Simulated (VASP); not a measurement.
Crystal: MnPtS3.

```
Mn Pt S
1.0
     4.71715    0.00000    0.00000
     0.00000    4.71715    0.00000
     0.00000    0.00000    4.71715
Mn Pt S
1 1 3
Direct
  0.00000 0.00000 0.00000
  0.50000 0.50000 0.50000
  0.00000 0.50000 0.50000
  0.50000 0.00000 0.50000
  0.50000 0.50000 0.00000
```

The cell was built by a generator and needn't be a form met in nature.

- Program: VASP 6.6.1
- Task: relaxation of cell and atoms
- Functional: PBEsol
- Potentials or basis: VASP PAW PBE potentials, release 64 (Mn_pv, Pt, S)
- Cutoff: 600 eV
- k mesh: 6 × 6 × 6
- Occupations: gaussian, width 0.05 eV
- Spin: collinear spin, ferromagnetic start
- Starting moments: [4.0, 0.0, 0.0, 0.0, 0.0] μB

At the start: pressure -3.7 GPa; volume 20.99 Å³/atom.

Task: How do energy, volume and symmetry change on relaxing?

Result: Over 3 steps the energy falls by 10.8 meV/atom and the volume is 20.10 Å³/atom (-4.2 %); space group Pm-3m (No. 221, to 0.05 Å); moment 4.34 μB per cell.

Step by step:
```
step  energy change (eV)  largest force (eV/Å)  pressure (GPa)  volume (Å³)
   1              0.0000                0.0000           -3.71       104.96
   2             -0.0304                0.0000            2.82        97.75
   3             -0.0541                0.0000           -0.01       100.51
```

Final structure:
```
CELL_PARAMETERS angstrom
4.64945 0.00000 0.00000
0.00000 4.64945 0.00000
0.00000 0.00000 4.64945
ATOMIC_POSITIONS crystal
Mn 0.00000 0.00000 0.00000
Pt 0.50000 0.50000 0.50000
S 0.00000 0.50000 0.50000
S 0.50000 0.00000 0.50000
S 0.50000 0.50000 0.00000
```

Caveat: the PAW data sets were made with another functional, which shifts forces and pressure a little; a cell with one magnetic atom can't hold antiferromagnetic order, which such compounds often take.

Cost: the PBEsol cell relaxation behind this (5 atoms in its input) took 3.2 min of wall time on one MPI rank of Intel Xeon 6975P-C (Granite Rapids). Launch command: `mpirun -np 1 vasp_std > vasp.out`. The host was shared, so the time is rough.

Checking the settings:

There is a warning in the output of the VASP run above:

```
Your highest band is occupied at some k-points! Unless you are
performing a calculation for an insulator or semiconductor, without
unoccupied bands, you have included TOO FEW BANDS!! Please increase
the parameter NBANDS in file INCAR to ensure that the highest band
is unoccupied at all k-points. It is always recommended to include
a few unoccupied bands to accelerate the convergence of
molecular-dynamics runs (even for insulators or semiconductors),
since the presence of unoccupied bands improves wavefunction
prediction and helps to suppress 'band-crossings'.
```

With 26 bands the highest one wasn't always empty. A run without an empty band can't tell whether further states should be occupied, and if they should, its results are off.

The run was repeated with this line in the INCAR, and nothing else changed:

```
NBANDS = 37
```

The warning no longer appears.

|  | first run | second run |
| --- | --- | --- |
| relaxed volume per atom (Å³) | 20.10 | 20.10 |
| relaxed length of the first cell vector (Å) | 4.649 | 4.649 |
| size of the cell's net moment (μB) | 4.34 | 4.34 |

Here the values hardly move, which could only be known by checking.

Both runs used VASP 6.6.1, the later one in a build with local bug fixes. The second took 7.4 min on one core of an Intel Xeon Platinum 8375C, on a shared host.
